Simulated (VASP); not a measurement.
# LiS4 (P4/mmm) in VASP: notebook

Runs on LiS4. Level: PBE. Tasks: relaxation of cell and atoms, single point.

Program: VASP 6.6.1. These are calculated values, not measurements. Logs are shortened: lines on timing, memory, paths and dates and some standing lists are left out, and cuts for length are marked.

### Step 1. The cell of the first run

Symmetry: P4/mmm, No. 123, tetragonal system. The conventional cell has a = 4.727 Å, b = 4.727 Å, c = 5.799 Å, α = 90.00°, β = 90.00°, γ = 90.00°. Li (site symmetry 4/mmm) has 8 S at 3.40 Å within 4.5 Å. S (site symmetry m2m) has 4 S at 2.20 to 2.52 Å within 2.9 Å.

The cell was built from a structure type or drawn by symmetry, and may not be a known phase.

### Step 2. Relaxation of cell and atoms, PBE

Contents of INCAR:

```
SYSTEM = LiS4
ALGO = Normal
EDIFF = 1E-6
EDIFFG = -0.04
ENCUT = 600
GGA = PE
IBRION = 2
ISIF = 3
ISMEAR = 0
LASPH = .TRUE.
LCHARG = .FALSE.
LREAL = .FALSE.
LWAVE = .FALSE.
NELM = 100
NSW = 90
PREC = Accurate
SIGMA = 0.1
```

Contents of KPOINTS:

```
k-points
0
G
  4 4 4
  0 0 0
```

Contents of POSCAR:

```
LiS4
1.0
    4.7274599400      0.0000000000      0.0000000000
    0.0000000000      4.7274599400      0.0000000000
    0.0000000000      0.0000000000      5.7993598900
Li S
1 4
Direct
    0.0000000000      0.0000000000      0.0000000000
    0.2669667600      0.2669667600      0.5000000000
    0.7330332400      0.7330332400      0.5000000000
    0.7330332400      0.2669667600      0.5000000000
    0.2669667600      0.7330332400      0.5000000000
```

Potentials or basis: VASP PAW PBE potentials, release 64 (Li_sv, S).

The run is started by

```
cat potpaw_PBE.64/Li_sv/POTCAR potpaw_PBE.64/S/POTCAR > POTCAR
mpirun -np 1 vasp_std > vasp.out
```

OUTCAR:

```text
SYSTEM = LiS4
   EDIFF = 1E-6
   EDIFFG = -0.04
   ENCUT = 600
   GGA = PE
   IBRION = 2
   ISIF = 3
   ISMEAR = 0
   LASPH = .TRUE.
   LREAL = .FALSE.
   NELM = 100
   NSW = 90
   PREC = Accurate

 ion  position               nearest neighbor table
   1  0.000  0.000  0.000-
   2  0.267  0.267  0.500-   4 2.20   5 2.20   5 2.52   4 2.52
   3  0.733  0.733  0.500-   4 2.20   5 2.20   5 2.52   4 2.52
   4  0.733  0.267  0.500-   2 2.20   3 2.20   2 2.52   3 2.52
   5  0.267  0.733  0.500-   2 2.20   3 2.20   2 2.52   3 2.52

  LATTYP: Found a simple tetragonal cell.
 ALAT       =     4.7274599400
 C/A-ratio  =     1.2267390869

  Lattice vectors:

 A1 = (   4.7274599400,   0.0000000000,   0.0000000000)
 A2 = (   0.0000000000,   4.7274599400,   0.0000000000)
 A3 = (   0.0000000000,   0.0000000000,   5.7993598900)

Analysis of symmetry for initial positions (statically):
=====================================================================
 Subroutine PRICEL returns:
 Original cell was already a primitive cell.

 Routine SETGRP: Setting up the symmetry group for a
 simple tetragonal supercell.

 Subroutine GETGRP returns: Found 16 space group operations
 (whereof 16 operations were pure point group operations)
 out of a pool of 16 trial point group operations.

The static configuration has the point symmetry D_4h.

Analysis of symmetry for dynamics (positions and initial velocities):
=====================================================================
 Subroutine PRICEL returns:
 Original cell was already a primitive cell.

 Routine SETGRP: Setting up the symmetry group for a
 simple tetragonal supercell.

 Subroutine GETGRP returns: Found 16 space group operations
 (whereof 16 operations were pure point group operations)
 out of a pool of 16 trial point group operations.

The dynamic configuration has the point symmetry D_4h.

 Subroutine INISYM returns: Found 16 space group operations
 (whereof 16 operations are pure point group operations),
 and found     1 'primitive' translations

----------------------------------------------------------------------------------------

                                     Primitive cell

  volume of cell :     129.6092

  direct lattice vectors                    reciprocal lattice vectors
     4.727459940  0.000000000  0.000000000     0.211530084  0.000000000  0.000000000
     0.000000000  4.727459940  0.000000000     0.000000000  0.211530084  0.000000000
     0.000000000  0.000000000  5.799359890     0.000000000  0.000000000  0.172432823

  length of vectors
     4.727459940  4.727459940  5.799359890     0.211530084  0.211530084  0.172432823

[... 100 lines left out ...]
  volume/ion in A,a.u.               =      25.92       174.93
  Fermi-wavevector in a.u.,A,eV,Ry     =   0.970475  1.833931 12.814251  0.941821
  Thomas-Fermi vector in A             =   2.100613
   LORBIT       =      0    0 simple, 1 ext, 2 COOP (PROOUT), +10 PAW based schemes
   GGA     = PE    functional components
   LHFCALC =     F    Hartree Fock is set to
   AEXX    =    0.0000 exact exchange contribution
   IVDW    =     0    specifies the selected vdW correction
   LEPSILON=     F    determine dielectric tensor
   LRPA    =     F    only Hartree local field effects (RPA)
 conjugate gradient relaxation of ions
 non-spin polarized calculation
 Gauss-broadening in eV      SIGMA  =   0.10
  energy-cutoff  :      600.00
  volume of cell :      129.61
 maximum number of plane-waves:      4364
 NGX is ok and might be reduce to    40
   NGX = 19   NGY = 19   NGZ = 23

--------------------------------------- Ionic step        1  -------------------------------------------

 number of electron      26.9999991 magnetization

 Free energy of the ion-electron system (eV)
  ---------------------------------------------------
  ext. energy  EPLUGINS =         0.00000000
  ---------------------------------------------------
  free energy    TOTEN  =       -17.43662576 eV

  energy without entropy =      -17.43094063  energy(sigma->0) =      -17.43378320

------------------------ aborting loop because EDIFF is reached ----------------------------------------

  FORCE on cell =-STRESS in cart. coord.  units (eV):
  Direction    XX          YY          ZZ          XY          YZ          ZX
  --------------------------------------------------------------------------------------
  -------------------------------------------------------------------------------------
  Total        7.5446430      7.5446430     -5.2370247      0.0000000     -0.0000000      0.0000000
  in kB       93.2638842     93.2638842    -64.7380220      0.0000000     -0.0000000      0.0000000
  external PRESSURE =      40.5965821 kB  Pullay stress =       0.0000000 kB
[... 98 lines left out ...]
  FREE ENERGIE OF THE ION-ELECTRON SYSTEM (eV)
  ---------------------------------------------------
  free  energy   TOTEN  =       -17.9905813439 eV

  energy  without entropy=      -17.9739629329  energy(sigma->0) =      -17.98227214

 E-fermi :   4.5608     XC(G=0):  -9.0997

 val. band max:        4.5031216267   @ k =   0.0000   0.0000   0.5000
 cond. band min:       4.7709124415   @ k =   0.5000   0.2500   0.0000
 fundamental gap:      0.2677908147
 Fermi energy:         4.5608005338

 k-point     1 :       0.0000    0.0000    0.0000
  band No.  band energies     occupation
      1     -41.8255      2.00000
      2     -12.4171      2.00000
      3      -8.7187      2.00000
      4      -8.7187      2.00000
      5      -4.6367      2.00000
      6      -3.6244      2.00000
[... 337 lines left out ...]
      4      -9.4303      2.00000
      5      -7.8289      2.00000
      6      -0.0011      2.00000
[... 9 lines left out ...]
     16       3.8967      2.00000
     17       4.4555      1.86355

[... ionic steps 4 to 10 ...]

--------------------------------------- Ionic step       11  -------------------------------------------

 number of electron      27.0000008 magnetization

------------------------ aborting loop because EDIFF is reached ----------------------------------------
[... 73 lines left out ...]
--------------------------------------- Ionic step       13  -------------------------------------------

 number of electron      27.0000007 magnetization

 Free energy of the ion-electron system (eV)
  ---------------------------------------------------
  ext. energy  EPLUGINS =         0.00000000
  ---------------------------------------------------
  free energy    TOTEN  =       -18.93018159 eV

  energy without entropy =      -18.92745683  energy(sigma->0) =      -18.92881921

 E-fermi :   4.3786     XC(G=0):  -8.9822

 val. band max:        4.2986133193   @ k =   0.5000   0.5000   0.0000
 cond. band min:       4.3967357909   @ k =   0.0000   0.0000   0.5000
 fundamental gap:      0.0981224716
 Fermi energy:         4.3785936506

 k-point     1 :       0.0000    0.0000    0.0000
  band No.  band energies     occupation
      1     -42.0911      2.00000
      2     -12.5475      2.00000
      3      -8.8532      2.00000
      4      -8.8532      2.00000
      5      -4.7819      2.00000
      6      -3.7700      2.00000
[... 381 lines left out ...]
  FREE ENERGIE OF THE ION-ELECTRON SYSTEM (eV)
  ---------------------------------------------------
  free  energy   TOTEN  =       -18.9301815904 eV

  energy  without entropy=      -18.9274568293  energy(sigma->0) =      -18.92881921

 reached required accuracy - stopping structural energy minimisation
```

CONTCAR:

```text
LiS4
   1.00000000000000
     4.9641922906316829    0.0000000000000000    0.0000000000000000
     0.0000000000000000    4.9641922906316829   -0.0000000000000000
     0.0000000000000000   -0.0000000000000000    3.9924632490465517
  Li              S
     1     4
Direct
     0.0000000000000000    0.0000000000000000    0.0000000000000000
     0.2729957418076696    0.2729957418076696    0.5000000000000000
     0.7270042581923305    0.7270042581923305    0.5000000000000000
     0.7270042581923305    0.2729957418076696    0.5000000000000000
     0.2729957418076696    0.7270042581923305    0.5000000000000000

  0.00000000E+00  0.00000000E+00  0.00000000E+00
  0.00000000E+00  0.00000000E+00  0.00000000E+00
  0.00000000E+00  0.00000000E+00  0.00000000E+00
  0.00000000E+00  0.00000000E+00  0.00000000E+00
  0.00000000E+00  0.00000000E+00  0.00000000E+00
```

It took 4.5 min on 1 thread of Intel Xeon Platinum 8488C (Sapphire Rapids), shared host; peak memory 0.29 GiB.

Results:

```
Free energy                           : -18.9302 eV
Relaxed volume                        : 19.68 Å³/atom
Relaxed cell                          : a = 4.964 Å, b = 4.964 Å, c = 3.992 Å, α = 90.00°, β = 90.00°, γ = 90.00°
Space group after relaxing (to 0.1 Å) : P4/mmm (No. 123)
Energy gained by relaxing             : 298.7 meV/atom
Ionic steps                           : 13
Pressure after relaxing               : 0.1 GPa
Largest force after relaxing          : 0.021 eV/Å
```

Forces in eV/Å, atoms in the order of the input:
```
Li   0.000  0.000  0.000
S   -0.015 -0.015  0.000
S    0.015  0.015  0.000
S    0.015 -0.015  0.000
S   -0.015  0.015  0.000
```

Stress tensor (GPa, compression positive):
```
0.17 0.00 0.00
0.00 0.17 0.00
0.00 0.00 0.01
```

Step by step:
| step | energy change (eV) | largest force (eV/Å) | pressure (GPa) | volume (Å³) |
| --- | --- | --- | --- | --- |
| 1 | 0.0000 | 0.0539 | 4.06 | 129.61 |
| 2 | -0.5419 | 0.4941 | -3.93 | 141.63 |
| 3 | -0.5540 | 0.4302 | -3.02 | 139.85 |
| 4 | -0.8207 | 0.3040 | -2.80 | 132.35 |
| 5 | -1.3708 | 0.3573 | -0.82 | 109.88 |
| 6 | -1.4080 | 0.6690 | 0.63 | 102.34 |
| 7 | -1.4076 | 0.5727 | 0.14 | 104.63 |
| 8 | -1.4568 | 0.0189 | -1.91 | 101.46 |
| 9 | -1.4620 | 0.1136 | -1.49 | 102.17 |
| 10 | -1.4861 | 0.0537 | 0.49 | 96.30 |
| 11 | -1.4874 | 0.0661 | 0.08 | 97.32 |
| 12 | -1.4913 | 0.0462 | 0.08 | 97.75 |
| 13 | -1.4936 | 0.0206 | 0.11 | 98.39 |

Final structure:
```
CELL_PARAMETERS angstrom
4.96419 0.00000 0.00000
0.00000 4.96419 0.00000
0.00000 0.00000 3.99246
ATOMIC_POSITIONS crystal
Li 0.00000 0.00000 0.00000
S 0.27300 0.27300 0.50000
S 0.72700 0.72700 0.50000
S 0.72700 0.27300 0.50000
S 0.27300 0.72700 0.50000
```

Levels at points of the mesh, in eV from the Fermi level:
| k point | band 11 | band 12 | band 13 | band 14 | band 15 | band 16 |
| --- | --- | --- | --- | --- | --- | --- |
| (0.00, 0.00, 0.00) | -1.74 | -1.74 | 0.78 | 2.72 | 3.00 | 3.00 |
| (0.50, 0.00, 0.00) | -2.23 | -1.83 | -1.16 | -0.24 | 0.74 | 3.46 |
| (0.50, 0.50, 0.00) | -2.29 | -2.29 | -1.66 | -1.26 | -1.26 | -0.84 |
| (0.00, 0.00, 0.50) | -2.90 | -2.90 | 0.02 | 3.04 | 3.06 | 3.06 |
| (0.50, 0.00, 0.50) | -2.10 | -2.08 | -1.75 | -1.46 | 0.88 | 3.51 |
| (0.50, 0.50, 0.50) | -3.04 | -3.04 | -2.78 | -1.12 | -1.12 | -0.72 |

Caveat: the cutoff is under 1.25 times the usual one of these potentials, so pressure, stress and relaxed cells hold a basis-set (Pulay) error; the volume moved by over 15 % at a fixed basis, so the end points are rough; the highest band isn't always empty, so the run may have too few bands.

### Step 3. Single point, PBE

Contents of INCAR:

```
PREC = Accurate ; ENCUT = 520
EDIFF = 1E-7 ; ISMEAR = 0
SIGMA = 0.1 ; LREAL = False
LASPH = True ; NELM = 100
ALGO = Normal ; ISIF = 2
LWAVE = False ; LCHARG = True
GGA = PE ; LELF = True
LVHAR = True ; NBANDS = 22
```

Contents of KPOINTS:

```
regular mesh
0
Gamma
  4 4 4
```

POSCAR is that of step 2.

Potentials or basis: VASP PAW PBE potentials, release 64 (Li_sv, S).

The run is started by

```
cat potpaw_PBE.64/Li_sv/POTCAR potpaw_PBE.64/S/POTCAR > POTCAR
mpirun -np 1 vasp_std > vasp.out
```

OUTCAR:

```text
PREC = Accurate
   ENCUT = 520
   EDIFF = 1E-7
   ISMEAR = 0
   LREAL = False
   LASPH = True
   NELM = 100
   ISIF = 2
   GGA = PE

 ion  position               nearest neighbor table
   1  0.000  0.000  0.000-
   2  0.267  0.267  0.500-   4 2.20   5 2.20   5 2.52   4 2.52
   3  0.733  0.733  0.500-   4 2.20   5 2.20   5 2.52   4 2.52
   4  0.733  0.267  0.500-   2 2.20   3 2.20   2 2.52   3 2.52
   5  0.267  0.733  0.500-   2 2.20   3 2.20   2 2.52   3 2.52

  LATTYP: Found a simple tetragonal cell.
 ALAT       =     4.7274599400
[... 643 lines left out ...]
  --------------------------------------------------------------------------------------
  -------------------------------------------------------------------------------------
  Total        7.5363203      7.5363203     -5.2548047      0.0000000      0.0000000      0.0000000
  in kB       93.1610035     93.1610035    -64.9578122      0.0000000      0.0000000      0.0000000
  external PRESSURE =      40.4547316 kB  Pullay stress =       0.0000000 kB

 VOLUME and BASIS-vectors are now :
 -----------------------------------------------------------------------------
  energy-cutoff  :      520.00
  volume of cell :      129.61
      direct lattice vectors                 reciprocal lattice vectors
     4.727459940  0.000000000  0.000000000     0.211530084  0.000000000  0.000000000
     0.000000000  4.727459940  0.000000000     0.000000000  0.211530084  0.000000000
     0.000000000  0.000000000  5.799359890     0.000000000  0.000000000  0.172432823

 POSITION                                       TOTAL-FORCE (eV/Angst)
 -----------------------------------------------------------------------------------
      0.00000      0.00000      0.00000         0.000000     -0.000000      0.000000
      1.26207      1.26207      2.89968         0.036580      0.036580      0.000000
      3.46539      3.46539      2.89968        -0.036580     -0.036580      0.000000
      3.46539      1.26207      2.89968        -0.036580      0.036580     -0.000000
      1.26207      3.46539      2.89968         0.036580     -0.036580      0.000000
 -----------------------------------------------------------------------------------
    total drift:                                0.000000      0.000000     -0.000000

  FREE ENERGIE OF THE ION-ELECTRON SYSTEM (eV)
  ---------------------------------------------------
  free  energy   TOTEN  =       -17.4360262271 eV

  energy  without entropy=      -17.4303398480  energy(sigma->0) =      -17.43318304
```

Wall time 36 s (1 thread of Intel Xeon Platinum 8488C (Sapphire Rapids), shared host); peak memory 0.23 GiB.

What came out:

| Property | Result |
| --- | --- |
| Free energy | -17.4360 eV |
| Largest force | 0.052 eV/Å |
| Band gap on the k mesh | zero (an odd number of electrons rules out a gap without spin polarisation) |

Forces in eV/Å, atoms in the order of the input:
```
Li   0.000  0.000  0.000
S    0.037  0.037  0.000
S   -0.037 -0.037  0.000
S   -0.037  0.037  0.000
S    0.037 -0.037  0.000
```

Levels at points of the mesh, in eV from the Fermi level:
```tsv
k point	band 9	band 10	band 11	band 12	band 13	band 14	band 15	band 16	band 17	band 18
(0.00, 0.00, 0.00)	-5.84	-5.84	-2.59	-2.59	-0.15	0.59	2.55	3.00	3.82	3.82
(0.50, 0.00, 0.00)	-4.55	-4.46	-2.63	-1.76	-1.20	-0.93	0.95	1.22	1.35	4.42
(0.50, 0.50, 0.00)	-3.51	-3.20	-3.20	-2.92	-2.76	-1.44	-1.16	-1.16	0.12	2.38
(0.00, 0.00, 0.50)	-5.83	-5.83	-2.70	-2.70	0.55	1.46	2.34	3.00	3.61	3.81
(0.50, 0.00, 0.50)	-4.70	-4.45	-2.62	-1.82	-1.19	-1.06	0.95	2.72	2.81	3.74
(0.50, 0.50, 0.50)	-3.69	-3.19	-3.19	-3.04	-2.75	-1.44	-1.16	-1.16	0.11	3.66
```

Caveat: the cutoff is under 1.25 times the usual one of these potentials, so pressure, stress and relaxed cells hold a basis-set (Pulay) error.

A closer look at the VASP input:

The output of one of the VASP runs behind these results (LiS4, PBE, 4×4×4 mesh) holds a warning:

```
Your highest band is occupied at some k-points! Unless you are
performing a calculation for an insulator or semiconductor, without
unoccupied bands, you have included TOO FEW BANDS!! Please increase
the parameter NBANDS in file INCAR to ensure that the highest band
is unoccupied at all k-points. It is always recommended to include
a few unoccupied bands to accelerate the convergence of
molecular-dynamics runs (even for insulators or semiconductors),
since the presence of unoccupied bands improves wavefunction
prediction and helps to suppress 'band-crossings'.
```

With 17 bands the highest one wasn't always empty. A run without an empty band can't tell whether further states should be occupied, and if they should, its results are off.

The run was repeated with this line in the INCAR, all else as before:

```
NBANDS = 24
```

The warning no longer appears.

|  | first run | second run |
| --- | --- | --- |
| energy per atom, σ → 0 (eV) | -3.7858 | -3.7857 |
| relaxed volume per atom (Å³) | 19.68 | 19.66 |
| relaxed length of the first cell vector (Å) | 4.964 | 4.966 |
| relaxed length of the third cell vector (Å) | 3.992 | 3.985 |

Here the values hardly move, which could only be known by checking.

Both runs used VASP 6.6.1, the later one in a build with local bug fixes. The second took 273 s on one core of an Intel Xeon 6975P-C, on a shared host.
